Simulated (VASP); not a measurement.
Here is a VASP 6.6.1 calculation.

INCAR

```
SYSTEM = Ir
PREC = Accurate
ENCUT = 500
EDIFF = 1E-7
ISMEAR = -1
SIGMA = 0.1
LREAL = .FALSE.
LASPH = .TRUE.
NELM = 120
ALGO = Normal
ISIF = 3
LWAVE = .FALSE.
LCHARG = .FALSE.
GGA = CA
IBRION = 2
NSW = 80
EDIFFG = -0.01
GGA_COMPAT = .FALSE.
NELMIN = 4
```

The input KPOINTS:

```
regular mesh
0
G
  13 13 4
  0 0 0
```

Contents of POSCAR:

```
Ir
1.0
    2.7148619862      0.0000000000      0.0000000000
   -1.3574309931      2.3511394478      0.0000000000
    0.0000000000      0.0000000000      8.8667392469
Ir
4
Direct
    0.0000000000      0.0000000000      0.0000000000
    0.0000000000      0.0000000000      0.5000000000
    0.3333333333      0.6666666667      0.2500000000
    0.6666666667      0.3333333333      0.7500000000
```

Potentials or basis: VASP PAW LDA potentials, release 64 (Ir).

The run is started by

```bash
$ cat potpaw_LDA.64/Ir/POTCAR > POTCAR
$ mpirun -np 1 vasp_std > vasp.out
```

Task: Predict the relaxed volume.

Result: 13.96 Å³/atom.

Task: Predict the space group after relaxing (to 0.05 Å).

Result: P6_3/mmc (No. 194).

Task: Predict the relaxed cell.

Result: a = 2.703 Å, b = 2.703 Å, c = 8.828 Å, α = 90.00°, β = 90.00°, γ = 120.00°.

Stress tensor (GPa, compression positive):
```
-0.05  0.00  0.00
 0.00 -0.05  0.00
 0.00  0.00  0.05
```

The LDA cell relaxation behind this (4 atoms in its input) needed 3.6 min of wall time on one MPI rank of AMD EPYC 7R43 (Zen 3). The host was shared with other jobs, which can slow a run.

A closer look at the VASP input:

The output of the VASP run above holds a warning:

```
Your highest band is occupied at some k-points! Unless you are
performing a calculation for an insulator or semiconductor, without
unoccupied bands, you have included TOO FEW BANDS!! Please increase
the parameter NBANDS in file INCAR to ensure that the highest band
is unoccupied at all k-points. It is always recommended to include
a few unoccupied bands to accelerate the convergence of
molecular-dynamics runs (even for insulators or semiconductors),
since the presence of unoccupied bands improves wavefunction
prediction and helps to suppress 'band-crossings'.
```

With 22 bands the highest one wasn't always empty. A run without an empty band can't tell whether further states should be occupied, and if they should, its results are off.

The run was repeated with this line in the INCAR, and nothing else changed:

```
NBANDS = 31
```

The warning no longer appears.

|  | first run | second run |
| --- | --- | --- |
| relaxed volume per atom (Å³) | 13.96 | 13.96 |
| relaxed length of the first cell vector (Å) | 2.703 | 2.703 |
| relaxed length of the third cell vector (Å) | 8.828 | 8.828 |

Here the values hardly move, which could only be known by checking.

Both runs used VASP 6.6.1, the later one in a build with local bug fixes. The second took 198 s on one core of an Intel Xeon Platinum 8259CL, on a shared host.
